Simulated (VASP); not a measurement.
# ZnSnN2 (P1) in VASP: relaxation of cell and atoms with PBE

Aim: the relaxation of cell and atoms of ZnSnN2 with PBE.

All numbers are computed with VASP 6.6.1; they aren't measurements. Logs are shortened: lines on timing, memory, paths and dates and some standing lists are left out, and cuts for length are marked.

## (1) Starting point

The typed cell holds 8 atoms: a = 7.004 Å, b = 3.432 Å, c = 4.703 Å, α = 90.49°, β = 90.73°, γ = 89.10°.

The cell was built by a generator and needn't be a form met in nature.

## (2) Relaxation of cell and atoms, PBE

INCAR reads:

```
PREC     = Normal         # precision mode
ENCUT    = 520            # plane-wave cutoff, eV
EDIFF    = 1E-5           # SCF threshold, eV
ISMEAR   = 0              # smearing method
SIGMA    = 0.15           # smearing width, eV
LREAL    = Auto         
LASPH    = T              # aspherical terms in the spheres
NELM     = 80             # most SCF steps
ALGO     = Fast           # electronic algorithm
ISIF     = 3              # what is computed and relaxed
LWAVE    = F              # write WAVECAR
LCHARG   = F              # write CHGCAR
GGA      = PE             # functional
IBRION   = 2              # ionic algorithm
NSW      = 110            # ionic steps
EDIFFG   = -0.03          # ionic threshold
ISYM     = 0            
KPAR     = 4
```

KPOINTS reads:

```
Automatic mesh
0
Gamma
  4 7 5
```

POSCAR reads:

```
ZnSnN2
1.0
    7.0035560500      0.0540699800     -0.0436823700
    0.0270349900      3.4315330500     -0.0144002000
   -0.0305086800     -0.0201148000      4.7028691200
Zn Sn N
2 2 4
Direct
    0.0152138200      0.9883716500      0.9862010200
    0.5420677600      0.0211566400      0.9904105400
    0.2380703100      0.5749426100      0.5256775500
    0.7575567700      0.4355845200      0.5697677300
    0.9993057400      0.4720744000      0.2621395400
    0.4861101100      0.5044160000      0.2259749500
    0.2510240500      0.0004336600      0.7760075400
    0.7415192600      0.9617210700      0.7646487900
```

Potentials or basis: VASP PAW PBE potentials, release 64 (Zn, Sn_d, N).

Command:

```console
> cat potpaw_PBE.64/Zn/POTCAR potpaw_PBE.64/Sn_d/POTCAR potpaw_PBE.64/N/POTCAR > POTCAR
> mpirun -np 4 vasp_std > vasp.out
```

OUTCAR:

```text
PREC = Normal
   ENCUT = 520
   EDIFF = 1E-5
   ISMEAR = 0
   LREAL = Auto
   LASPH = T
   NELM = 80
   ISIF = 3
   GGA = PE
   IBRION = 2
   NSW = 110
   EDIFFG = -0.03
   ISYM = 0

 ion  position               nearest neighbor table
   1  0.015  0.988  0.986-   7 1.94   5 2.10   8 2.17   5 2.21   3 3.02   4 3.05   4 3.26   3 3.28
                             3 3.38
   2  0.542  0.021  0.990-   8 1.77   6 2.02   6 2.14   7 2.26   4 2.90   4 3.18   3 3.40
   3  0.238  0.575  0.526-   7 1.87   5 2.10   6 2.26   7 2.30   1 3.02   1 3.28   1 3.38   2 3.40
                             4 3.42   4 3.67
   4  0.758  0.436  0.570-   8 1.88   8 2.02   5 2.25   6 2.49   2 2.90   1 3.05   2 3.18   1 3.26
                             3 3.42   3 3.67
   5  0.999  0.472  0.262-   1 2.10   3 2.10   1 2.21   4 2.25
   6  0.486  0.504  0.226-   2 2.02   2 2.14   3 2.26   4 2.49
   7  0.251  0.000  0.776-   3 1.87   1 1.94   2 2.26   3 2.30
   8  0.742  0.962  0.765-   2 1.77   4 1.88   4 2.02   1 2.17

IMPORTANT INFORMATION: All symmetrisations will be switched off!
NOSYMM: (Re-)initialisation of all symmetry stuff for point group C_1.

----------------------------------------------------------------------------------------

                                     Primitive cell

  volume of cell :     113.0103

  direct lattice vectors                    reciprocal lattice vectors
     7.003556050  0.054069980 -0.043682370     0.142799011 -0.001121160  0.000921577
     0.027034990  3.431533050 -0.014400200    -0.002242321  0.291437776  0.001231972
    -0.030508680 -0.020114800  4.702869120     0.001319516  0.000881970  0.212648486

  length of vectors
     7.003900989  3.431669758  4.703011093     0.142806386  0.291449006  0.212654409

  position of ions in fractional coordinates (direct lattice)
     0.015213820  0.988371650  0.986201020
     0.542067760  0.021156640  0.990410540
     0.238070310  0.574942610  0.525677550
     0.757556770  0.435584520  0.569767730
     0.999305740  0.472074400  0.262139540
     0.486110110  0.504416000  0.225974950
     0.251024050  0.000433660  0.776007540
     0.741519260  0.961721070  0.764648790

  ion indices of the primitive-cell ions
   primitive index   ion index
                 1           1
                 2           2
                 3           3
                 4           4
                 5           5
                 6           6
                 7           7
                 8           8

----------------------------------------------------------------------------------------

 KPOINTS: Automatic mesh

Automatic generation of k-mesh.
 Grid dimensions read from file:
 generate k-points for:    4    7    5

 Generating k-lattice:

  Cartesian coordinates                     Fractional coordinates (reciprocal lattice)
     0.035699753 -0.000280290  0.000230394     0.250000000  0.000000000 -0.000000000
    -0.000320332  0.041633968  0.000175996     0.000000000  0.142857143  0.000000000
     0.000263903  0.000176394  0.042529697    -0.000000000 -0.000000000  0.200000000

  Length of vectors
     0.035701596  0.041635572  0.042530882

  Shift w.r.t. Gamma in fractional coordinates (k-lattice)
     0.000000000  0.000000000  0.000000000

 Subroutine IBZKPT returns following result:
 ===========================================

 Found     71 irreducible k-points:

 Following reciprocal coordinates:
            Coordinates               Weight
  0.000000  0.000000  0.000000      1.000000
  0.250000  0.000000  0.000000      2.000000
  0.500000  0.000000  0.000000      1.000000
 -0.000000  0.142857  0.000000      2.000000
  0.250000  0.142857  0.000000      2.000000
  0.500000  0.142857  0.000000      2.000000
[... 16 lines left out ...]
 -0.250000  0.142857  0.200000      2.000000
 -0.000000  0.285714  0.200000      2.000000
 [... further k-points ...]
   k-points           NKPTS =     71   k-points in BZ     NKDIM =     71   number of bands    NBANDS=     43
   number of dos      NEDOS =    301   number of ions     NIONS =      8
   total plane-waves  NPLWV =  22400
   dimension x,y,z NGX =    40 NGY =   20 NGZ =   28
   dimension x,y,z NGXF=    80 NGYF=   40 NGZF=   56
   ions per type =               2   2   4
   NGX,Y,Z   is equivalent  to a cutoff of   9.49,  9.69,  9.90 a.u.
   NGXF,Y,Z  is equivalent  to a cutoff of  18.99, 19.38, 19.80 a.u.
 SYSTEM =  unknown system
   PREC   = normal    normal or accurate (medium, high low for compatibility)
   ISTART =      0    job   : 0-new  1-cont  2-samecut
   ICHARG =      2    charge: 1-file 2-atom 10-const
   ISPIN  =      1    spin polarized calculation?
   LNONCOLLINEAR =      F non collinear calculations
   LSORBIT =      F    spin-orbit coupling
   LASPH  =      T    aspherical Exc in radial PAW
   ENCUT  =  520.0 eV  38.22 Ry    6.18 a.u.  13.02  6.38  8.74*2*pi/ulx,y,z
   NELM   =     80;   NELMIN=  2; NELMDL= -5     # of ELM steps
   EDIFF  = 0.1E-04   stopping-criterion for ELM
   LREAL  =      T    real-space projection
   EDIFFG = -.3E-01   stopping-criterion for IOM
   NSW    =    110    number of steps for IOM
   IBRION =      2    ionic relax: 0-MD 1-quasi-New 2-CG
   NFREE  =      1    steps in history (QN), initial steepest desc. (CG)
   ISIF   =      3    stress and relaxation
   ISYM   =      0    0-nonsym 1-usesym 2-fastsym
   POTIM  = 0.5000    time-step for ionic-motion
   TEBEG  =    0.0;   TEEND  =   0.0 temperature during run
   PSTRESS=    0.0 pullay stress
   NELECT =      72.0000    total number of electrons
   NUPDOWN=      -1.0000    fix difference up-down
   EMIN   =  10.00;   EMAX   =-10.00  energy-range for DOS
   EFERMI =   0.00;   METHOD = LEGACY
   ISMEAR =     0;   SIGMA  =   0.15  broadening in eV -4-tet -1-fermi 0-gaus
   EFERMI_NEDOS =   21; number of points for ismear=-14 and -15
   IALGO  =     68    algorithm
   IMIX   =      4    mixing-type and parameters
     AMIX     =   0.40;   BMIX     =  1.00
     AMIX_MAG =   1.60;   BMIX_MAG =  1.00
  volume/ion in A,a.u.               =      14.13        95.33
  Fermi-wavevector in a.u.,A,eV,Ry     =   1.408682  2.662023 26.999197  1.984385
  Thomas-Fermi vector in A             =   2.530815
   LORBIT       =      0    0 simple, 1 ext, 2 COOP (PROOUT), +10 PAW based schemes
   GGA     = PE    functional components
   LHFCALC =     F    Hartree Fock is set to
   AEXX    =    0.0000 exact exchange contribution
   IVDW    =     0    specifies the selected vdW correction
   LEPSILON=     F    determine dielectric tensor
   LRPA    =     F    only Hartree local field effects (RPA)
 conjugate gradient relaxation of ions
 non-spin polarized calculation
 RMM-DIIS sequential band-by-band and
 Gauss-broadening in eV      SIGMA  =   0.15
  energy-cutoff  :      520.00
  volume of cell :      113.01
 maximum number of plane-waves:      3060
   NGX = 27   NGY = 13   NGZ = 17

--------------------------------------- Ionic step        1  -------------------------------------------

 number of electron      71.9999993 magnetization

 Free energy of the ion-electron system (eV)
  ---------------------------------------------------
  ext. energy  EPLUGINS =         0.00000000
  ---------------------------------------------------
  free energy    TOTEN  =       -39.87910367 eV

  energy without entropy =      -39.87653394  energy(sigma->0) =      -39.87781881

------------------------ aborting loop because EDIFF is reached ----------------------------------------

  FORCE on cell =-STRESS in cart. coord.  units (eV):
  Direction    XX          YY          ZZ          XY          YZ          ZX
  --------------------------------------------------------------------------------------
  -------------------------------------------------------------------------------------
  Total       -0.7899225      9.2991216      3.3766695      0.0661523      2.9156030     -2.2803883
  in kB      -11.1989410    131.8361231     47.8719430      0.9378587     41.3352804    -32.3296728
  external PRESSURE =      56.1697084 kB  Pullay stress =       0.0000000 kB
[... 107 lines left out ...]
  FREE ENERGIE OF THE ION-ELECTRON SYSTEM (eV)
  ---------------------------------------------------
  free  energy   TOTEN  =       -42.0065284931 eV

  energy  without entropy=      -42.0041915164  energy(sigma->0) =      -42.00536000

[... ionic steps 4 to 23 ...]

--------------------------------------- Ionic step       24  -------------------------------------------

 number of electron      72.0000000 magnetization

------------------------ aborting loop because EDIFF is reached ----------------------------------------

  FORCE on cell =-STRESS in cart. coord.  units (eV):
  Direction    XX          YY          ZZ          XY          YZ          ZX
  --------------------------------------------------------------------------------------
  -------------------------------------------------------------------------------------
  Total       -0.1697253     -0.2831508     -0.2354135     -0.0000121     -0.0103122     -0.0353919
  in kB       -2.4390106     -4.0689741     -3.3829725     -0.0001733     -0.1481901     -0.5085942
  external PRESSURE =      -3.2969857 kB  Pullay stress =       0.0000000 kB
[... 69 lines left out ...]
  energy  without entropy=      -42.8103085320  energy(sigma->0) =      -42.81160307

--------------------------------------- Ionic step       26  -------------------------------------------

 number of electron      71.9999990 magnetization

 Free energy of the ion-electron system (eV)
  ---------------------------------------------------
  ext. energy  EPLUGINS =         0.00000000
  ---------------------------------------------------
  free energy    TOTEN  =       -42.81293358 eV

  energy without entropy =      -42.81034278  energy(sigma->0) =      -42.81163818

 E-fermi :   5.1594     XC(G=0): -10.9124

 val. band max:        5.0698276058   @ k =   0.0000   0.0000   0.0000
 cond. band min:       6.1035483176   @ k =   0.2500   0.0000   0.0000
 fundamental gap:      1.0337207118
 Fermi energy:         5.1593921956

 k-point     1 :       0.0000    0.0000    0.0000
  band No.  band energies     occupation
      1     -16.0218      2.00000
      2     -15.9314      2.00000
      3     -15.8794      2.00000
      4     -15.7684      2.00000
      5     -15.7675      2.00000
      6     -15.7601      2.00000
[... 1093 lines left out ...]
     42      11.1108      0.00000
     43      12.5108      0.00000

 [... further k-points ...]

------------------------ aborting loop because EDIFF is reached ----------------------------------------

  FORCE on cell =-STRESS in cart. coord.  units (eV):
  Direction    XX          YY          ZZ          XY          YZ          ZX
  --------------------------------------------------------------------------------------
  -------------------------------------------------------------------------------------
  Total        0.1479509     -0.0370840      0.0739922     -0.0046154     -0.0377014     -0.0540603
  in kB        2.1287158     -0.5335641      1.0645991     -0.0664057     -0.5424479     -0.7778191
  external PRESSURE =       0.8865836 kB  Pullay stress =       0.0000000 kB
[... 23 lines left out ...]
  FREE ENERGIE OF THE ION-ELECTRON SYSTEM (eV)
  ---------------------------------------------------
  free  energy   TOTEN  =       -42.8129335803 eV

  energy  without entropy=      -42.8103427841  energy(sigma->0) =      -42.81163818

 reached required accuracy - stopping structural energy minimisation
```

Run time: 7.3 min. Hardware: 4 MPI ranks of Intel Xeon Platinum 8488C (Sapphire Rapids), shared host; peak memory 0.32 GiB.

What came out:

| Quantity | Value |
| --- | --- |
| Free energy | -42.8129 eV |
| Relaxed volume | 13.92 Å³/atom |
| Relaxed cell | a = 6.832 Å, b = 3.420 Å, c = 4.766 Å, α = 89.95°, β = 89.97°, γ = 89.96° |
| Space group after relaxing (to 0.05 Å) | P-4m2 (No. 115) |
| Energy gained by relaxing | 366.7 meV/atom |
| Ionic steps | 26 |
| Pressure after relaxing | 0.1 GPa |
| Largest force after relaxing | 0.026 eV/Å |
| Band gap on the k mesh | none (metal or under the smearing width) |

Forces on the atoms (eV/Å):
```
Zn  -0.004  0.005  0.001
Zn  -0.003  0.008  0.008
Sn  -0.011 -0.011  0.021
Sn  -0.002  0.000  0.008
N   -0.004 -0.005 -0.011
N   -0.001 -0.005 -0.015
N    0.008  0.015 -0.013
N    0.017 -0.008  0.001
```

Step by step:
```csv
step,energy change (eV),largest force (eV/Å),pressure (GPa),volume (Å³)
1,0.0000,7.0161,5.62,113.01
2,-1.7147,2.3970,-8.07,121.14
3,-2.1274,1.8326,-6.78,117.95
4,-2.6669,1.2068,2.03,109.39
5,-2.6750,1.0704,0.83,110.25
6,-2.8146,0.5065,1.08,110.12
7,-2.8154,0.5661,1.03,110.11
8,-2.8723,0.4561,-0.27,111.36
9,-2.8767,0.5020,-0.62,111.80
10,-2.9014,0.2341,-0.26,111.41
11,-2.9048,0.3441,0.13,111.25
12,-2.9181,0.2239,0.16,111.26
13,-2.9190,0.2567,0.18,111.26
14,-2.9276,0.1301,-0.21,111.55
15,-2.9282,0.1565,-0.40,111.64
16,-2.9318,0.1066,0.22,111.12
17,-2.9318,0.1058,0.28,111.11
18,-2.9330,0.0851,0.07,111.35
19,-2.9331,0.0632,0.16,111.31
20,-2.9331,0.0708,0.09,111.32
21,-2.9331,0.0666,0.04,111.31
22,-2.9336,0.0458,-0.20,111.45
23,-2.9336,0.0438,-0.12,111.46
24,-2.9336,0.0428,-0.33,111.49
25,-2.9338,0.0314,-0.17,111.41
26,-2.9338,0.0263,0.09,111.36
```

Final structure:
```xyz
8
Lattice="6.8318 0.0026 0.0014 0.0011 3.4199 0.0020 0.0016 0.0010 4.7661" Properties=species:S:1:pos:R:3 pbc="T T T"
Zn    0.0260    3.4014    0.0625
Zn    3.4420    3.4027    0.0622
Sn    1.7380    1.6969    2.4439
Sn    5.1534    1.6936    2.4456
N     0.0288    1.6924    1.2271
N     3.4451    1.6937    1.2277
N     1.7347    3.4048    3.6629
N     5.1500    3.4038    3.6631
```

The «fundamental gap» in VASP's log is the distance between the sampled levels on either side of the Fermi energy, which even a metal has on a finite mesh.

Follow-up:

The output of the VASP run above holds a warning:

```
You have a (more or less) 'small supercell' and for smaller cells
it is recommended to use the reciprocal-space projection scheme!
The real-space optimization is not efficient for small cells and it
is also less accurate ...
Therefore, set LREAL=.FALSE. in the INCAR file.
```

LREAL = Auto evaluates the projectors on a real-space grid. That approximation is meant to save time in large cells, and LREAL = .FALSE. avoids its error.

The run was repeated with this line in the INCAR, all else as before:

```
LREAL = .FALSE.
```

The warning no longer appears.

|  | first run | second run |
| --- | --- | --- |
| energy per atom, σ → 0 (eV) | -5.3515 | -5.3511 |
| relaxed volume per atom (Å³) | 13.92 | 13.90 |
| relaxed length of the first cell vector (Å) | 6.832 | 6.833 |
| relaxed length of the second cell vector (Å) | 3.420 | 3.417 |
| relaxed length of the third cell vector (Å) | 4.766 | 4.764 |

Here the values hardly move, which could only be known by checking.

Both runs used VASP 6.6.1, the later one in a build with local bug fixes. The second took 31 min on one core of an Intel Xeon Platinum 8259CL, on a shared host.
